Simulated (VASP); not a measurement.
# GaN: input slips in a band-gap run and what they do, part 2 of 2

Some runs for the gap of GaN get a fault in the input on purpose. Which of them show, and how? The starting structure is a measured crystal structure from the Crystallography Open Database. Cell and atoms stay as given unless a step says otherwise.

VASP 6.6.1.

Results so far: reference 1.913 eV; a k mesh far too coarse and no band path 1.865 eV; one electron missing no gap to read.

The database entry behind the starting cell has ideal inner coordinates that were not refined, so it need not match the best structure at ambient conditions.

### Step 5. Bands with a hybrid's name typed into the meta-GGA tag

Level of this step: the functional as typed; plane waves and PAW (Ga_d, N) (VASP).

A slip made on purpose: a hybrid's name typed into the meta-GGA tag. Against step 2 the input has METAGGA = HSE06 and no GGA (also changed: NELM).

Input file INCAR:

```
SYSTEM = GaN
PREC = Accurate
ENCUT = 460
EDIFF = 1E-06
NELM = 60
ISMEAR = 0
SIGMA = 0.03
LREAL = .FALSE.
ALGO = Normal
NBANDS = 32
LORBIT = 11
LWAVE = .FALSE.
LCHARG = .FALSE.
KPAR = 8
LASPH = .TRUE.
METAGGA = HSE06
```

Input file POSCAR:

```
GaN
1.0
    3.1900000000      0.0000000000      0.0000000000
   -1.5950000000      2.7626210381      0.0000000000
    0.0000000000      0.0000000000      5.1890000000
Ga N
2 2
Direct
    0.3333333333      0.6666666667      0.5000000000
    0.6666666667      0.3333333333      0.0000000000
    0.3333333333      0.6666666667      0.8750000000
    0.6666666667      0.3333333333      0.3750000000
```

Input file KPOINTS:

```
Automatic mesh
0
Gamma
8 8 4
0 0 0
```

Input file KPOINTS_OPT:

```
Line mode
10
Line-mode
Reciprocal
  0.00000000   0.00000000   0.00000000 GAMMA
  0.50000000   0.00000000   0.00000000 M

  0.50000000   0.00000000   0.00000000 M
  0.33333333   0.33333333   0.00000000 K

  0.33333333   0.33333333   0.00000000 K
  0.00000000   0.00000000   0.00000000 GAMMA

  0.00000000   0.00000000   0.00000000 GAMMA
  0.00000000   0.00000000   0.50000000 A

  0.00000000   0.00000000   0.50000000 A
  0.50000000   0.00000000   0.50000000 L

  0.50000000   0.00000000   0.50000000 L
  0.33333333   0.33333333   0.50000000 H

  0.33333333   0.33333333   0.50000000 H
  0.00000000   0.00000000   0.50000000 A

  0.50000000   0.00000000   0.50000000 L
  0.50000000   0.00000000   0.00000000 M

  0.33333333   0.33333333   0.00000000 K
  0.33333333   0.33333333   0.50000000 H
```

Potentials, in the order of the species: Ga_d and N (LDA family, release 64).

Run with:

```bash
> mpirun -np 8 vasp_std
```

The program printed:

```text
[banner, memory and clock lines left out]
running    8 mpi-ranks, on    1 nodes
[...]
|                                                                             |
|           W    W    AA    RRRRR   N    N  II  N    N   GGGG   !!!           |
|           W    W   A  A   R    R  NN   N  II  NN   N  G    G  !!!           |
|           W    W  A    A  R    R  N N  N  II  N N  N  G       !!!           |
|           W WW W  AAAAAA  RRRRR   N  N N  II  N  N N  G  GGG   !            |
|           WW  WW  A    A  R   R   N   NN  II  N   NN  G    G                |
|           W    W  A    A  R    R  N    N  II  N    N   GGGG   !!!           |
|                                                                             |
|     For optimal performance we recommend to set                             |
|       NCORE = 2 up to number-of-cores-per-socket                            |
|     NCORE specifies how many cores store one orbital (NPAR=cpu/NCORE).      |
|     This setting can greatly improve the performance of VASP for DFT.       |
[...]
|     calculations (for HF NCORE is supported but not extensively tested      |
|     yet).                                                                   |
|                                                                             |

|                                                                             |
|     EEEEEEE  RRRRRR   RRRRRR   OOOOOOO  RRRRRR      ###     ###     ###     |
|     E        R     R  R     R  O     O  R     R     ###     ###     ###     |
|     E        R     R  R     R  O     O  R     R     ###     ###     ###     |
|     EEEEE    RRRRRR   RRRRRR   O     O  RRRRRR       #       #       #      |
|     E        R   R    R   R    O     O  R   R                               |
|     E        R    R   R    R   O     O  R    R      ###     ###     ###     |
|     EEEEEEE  R     R  R     R  OOOOOOO  R     R     ###     ###     ###     |
|                                                                             |
|     Error: One of the selected functionals does not exist.                  |
|                                                                             |
|       ---->  I REFUSE TO CONTINUE WITH THIS SICK JOB ... BYE!!! <----       |
|                                                                             |

1
1
1
1
1
1
1
1
```

Elapsed: 5.8 s, on 8 MPI ranks of Intel Xeon Platinum 8375C at 2.90GHz (Ice Lake), shared host.

VASP stopped with this message: “Error: One of the selected functionals does not exist”.

### Step 6. Bands with a cutoff far too low

A slip made on purpose: a cutoff far too low. Against step 2 the input has ENCUT = 180 (also changed: NELM).

Input file INCAR:

```
SYSTEM = GaN
PREC = Accurate
ENCUT = 180
EDIFF = 1E-06
NELM = 60
ISMEAR = 0
SIGMA = 0.03
LREAL = .FALSE.
ALGO = Normal
GGA = CA
NBANDS = 32
LORBIT = 11
LWAVE = .FALSE.
LCHARG = .FALSE.
KPAR = 8
LASPH = .TRUE.
```

POSCAR is that of step 5.

KPOINTS is that of step 5.

KPOINTS_OPT is that of step 5.

Run with:

```bash
> mpirun -np 8 vasp_std
```

The program printed:

```text
[... set-up lines as in an earlier step ...]
 entering main loop
       N       E                     dE             d eps       ncg     rms          rms(c)
DAV:   1     0.149107016512E+03    0.14911E+03   -0.88555E+03  2400   0.872E+02
DAV:   2    -0.150266064231E+02   -0.16413E+03   -0.15586E+03  2008   0.247E+02
DAV:   3    -0.269171358158E+02   -0.11891E+02   -0.11827E+02  2320   0.573E+01
DAV:   4    -0.270319614446E+02   -0.11483E+00   -0.11481E+00  2120   0.610E+00
[...]
DAV:  12    -0.251629000102E+02    0.13500E-04   -0.82470E-05  2296   0.116E-01    0.242E-02
DAV:  13    -0.251629009916E+02   -0.98139E-06   -0.10331E-05  2240   0.149E-02    0.289E-03
DAV:  14    -0.251629009339E+02    0.57648E-07   -0.70270E-07  1240   0.880E-03
   1 F= -.25162901E+02 E0= -.25162901E+02  d E =-.185245E-18
 Start KPOINTS_OPT (optional k-point list driver)
k-point batch [1-30\90]
       N       E                     dE             ncg
DAV:   1    -0.688462093905E+03   -0.18231E+05     2328
DAV:   2    -0.557656566412E+04   -0.48881E+04     2008
DAV:   3    -0.592292415932E+04   -0.34636E+03     2288
DAV:   4    -0.592616655793E+04   -0.32424E+01     2112
DAV:   5    -0.592620110532E+04   -0.34547E-01     2328
DAV:   6    -0.592620219330E+04   -0.10880E-02     2472
DAV:   7    -0.592620221391E+04   -0.20609E-04     2024
DAV:   8    -0.592620221475E+04   -0.84882E-06     1584
[...]
k-point batch [61-90\90]
       N       E                     dE             ncg
DAV:   1    -0.817056707919E+03   -0.24163E+05     2360
DAV:   2    -0.565842236596E+04   -0.48414E+04     2064
DAV:   3    -0.599139048237E+04   -0.33297E+03     2360
DAV:   4    -0.599432579244E+04   -0.29353E+01     2120
DAV:   5    -0.599435706072E+04   -0.31268E-01     2376
DAV:   6    -0.599435811085E+04   -0.10501E-02     2408
DAV:   7    -0.599435813057E+04   -0.19722E-04     2112
DAV:   8    -0.599435813142E+04   -0.85363E-06     1456
```

Run time: 4 s. Hardware: 8 MPI ranks; peak memory 0.9 GiB.

OUTCAR, selected parts (step 6):

```text
  Total      -63.0994506    -63.0994506    -62.0321936      0.0000000     -0.0000000      0.0000000
  in kB    -2210.7543685  -2210.7543685  -2173.3619194      0.0000000     -0.0000000      0.0000000
  external PRESSURE =   -2198.2902188 kB  Pullay stress =       0.0000000 kB

 POSITION                                       TOTAL-FORCE (eV/Angst)
 -----------------------------------------------------------------------------------
     -0.00000      1.84175      2.59450        -0.000000     -0.000000     -0.133200
      1.59500      0.92087      0.00000        -0.000000      0.000000     -0.133200
     -0.00000      1.84175      4.54038         0.000000      0.000000      0.133200
      1.59500      0.92087      1.94588        -0.000000      0.000000      0.133200
 -----------------------------------------------------------------------------------
    total drift:                                0.000015      0.000026     -0.000531

  FREE ENERGIE OF THE ION-ELECTRON SYSTEM (eV)
  ---------------------------------------------------
  free  energy   TOTEN  =       -25.1629009339 eV

  energy  without entropy=      -25.1629009339  energy(sigma->0) =      -25.16290093

[... 1 part as in an earlier step ...]

[... 2 further parts left out ...]
[key lines of the parts left out:]
E-fermi :   5.5365
```

With a cutoff far too low the gap is 0.743 eV, -1.171 eV from the reference.

### Step 7. Comparison

```csv
run,ended,gap (eV),change (eV),core minutes
reference,converged,1.913,-,2.93
a k mesh far too coarse and no band path,converged,1.865,-0.048,0.347
one electron missing,converged,none,-,1.97
a hybrid's name typed into the meta-GGA tag,stopped by VASP,-,-,0.773
a cutoff far too low,converged,0.743,-1.171,0.533
```

Core minutes are wall time times ranks of the run shown, on a shared host.

### Step 8. What came out

```json
{
 "reference gap": "1.913 eV",
 "gap with a k mesh far too coarse and no band path": "1.865 eV",
 "gap with one electron missing": "none to read from the occupations",
 "gap with a cutoff far too low": "0.743 eV",
 "run with a hybrid's name typed into the meta-GGA tag": "stopped by VASP"
}
```

VASP stopped by itself in the run with a hybrid's name typed into the meta-GGA tag. Finished, but with signs in the output that stand out against the reference: a k mesh far too coarse and no band path, with the gap changed by -0.05 eV (signs: a stress that differs by up to 1.3 GPa); one electron missing, with no gap to read, since by its occupations the run counts as a metal (its levels may still leave one) (signs: a warning on the charge density and a stress of up to 42.4 GPa); a cutoff far too low, with the gap changed by -1.17 eV (signs: a stress of up to 221.1 GPa). Further runs on this material are not shown.

### A fault in the set-up: too few frequencies

The input and log of the main run discussed here aren't shown above.

The frequency grid of the run of G0W0 on LDA for GaN with 216 bands and a gap of 3.071 eV drew no warning, which doesn't mean that it is fine enough. With NOMEGA = 40 and the range left to VASP, the grid reaches 207 eV, and near 10 eV its points lie 0.66 eV apart. Unless CSHIFT is set, fewer frequencies also mean a wider broadening of the response, and a wide broadening shifts the quasiparticle levels.

The cure is more frequencies, with the end of the grid's dense part (OMEGAMAX) set by hand. CSHIFT is fixed as well, or the broadening would change with every grid. After a fresh ground state and empty bands, the GW step runs with these changes:

```diff
-NOMEGA = 40
+NOMEGA = 384
+MAXMEM = 1400
+OMEGAMAX = 30
+CSHIFT = 0.2
```

MAXMEM only caps each rank's memory. Started by `mpirun -np 8 vasp_std`, it gives these band edges in OUTCAR:

```text
 k-point   1 :       0.0000    0.0000    0.0000
  band No.  KS-energies  QP-energies   sigma(KS)   V_xc(KS)     V^pw_x(r,r')   Z            occupation Imag(sigma)
    ...
     18       4.8902       4.4828     -18.4199     -17.8764     -21.4386       0.7496       2.0000       0.0189
     19       6.7905       7.5018     -12.8062     -13.7230      -8.8911       0.7758       0.0000      -0.0520
```

The series that tests it:

| run | NOMEGA | OMEGAMAX (eV) | CSHIFT (eV) | spacing near 10 eV (eV) | gap (eV) | wall time |
| --- | --- | --- | --- | --- | --- | --- |
| first run | 40 | default | default | 0.66 | 3.071 | 58 s |
| the same again | 40 | default | default | 0.66 | 3.071 | 46 s |
| test | 192 | 30 | 0.4 | 0.30 | 3.041 | 61 s |
| test | 192 | 30 | 0.2 | 0.30 | 3.018 | 59 s |
| rerun | 384 | 30 | 0.2 | 0.15 | 3.019 | 82 s |

Doubling the grid from 192 to 384 points moves the gap by 1 meV. Halving the broadening from 0.4 to 0.2 eV moves it by 23 meV. That leaves about 0.02 eV of doubt from the frequency integration. The first run was on 8 MPI ranks of Intel Xeon Platinum 8375C at 2.90GHz (Ice Lake), shared host. The new runs used another build of VASP 6.6.1, on 8 MPI ranks of AMD EPYC (Zen 3) in a virtual machine, shared host.

Each of these GW runs was repeated in this way:

| run | first gap (eV) | rerun (eV) | change (eV) | NOMEGA | last doubling (eV) | wall time, on various hosts |
| --- | --- | --- | --- | --- | --- | --- |
| G0W0 on LDA, 216 bands, ENCUTGW 160 eV, 4×4×2 mesh | 3.071 | 3.019 | -0.052 | 40 → 384 | +0.001 | 58 s (8 ranks) → 82 s (8 ranks) |
| G0W0 on LDA, 104 bands, ENCUTGW 100 eV, 5×5×3 mesh | 3.082 | 3.043 | -0.039 | 40 → 384 | +0.002 | 78 s (8 ranks) → 87 s (8 ranks) |

The coarse grids put every gap too high, by 0.04 to 0.05 eV. The reruns' values replace them. Differences between these gaps change by up to 0.012 eV. Anything else that rests on VASP's first quasiparticle levels still carries the first grid's error. Convergence in the bands, the response cutoff and the k mesh is a separate matter, which this test doesn't settle.

[Lines on the potential files, build, host, timing and source positions are cut from VASP's logs without a mark.]

[Logs are printed without paths, hosts, clocks, repeated set-up lines and the standing remarks that a program may print on its own settings, such as how far it seeks lower states.]

[Hosts, paths, dates, database ids (printed as entryN), source tags and the programs' standing remarks are cut or masked in the printed files.]
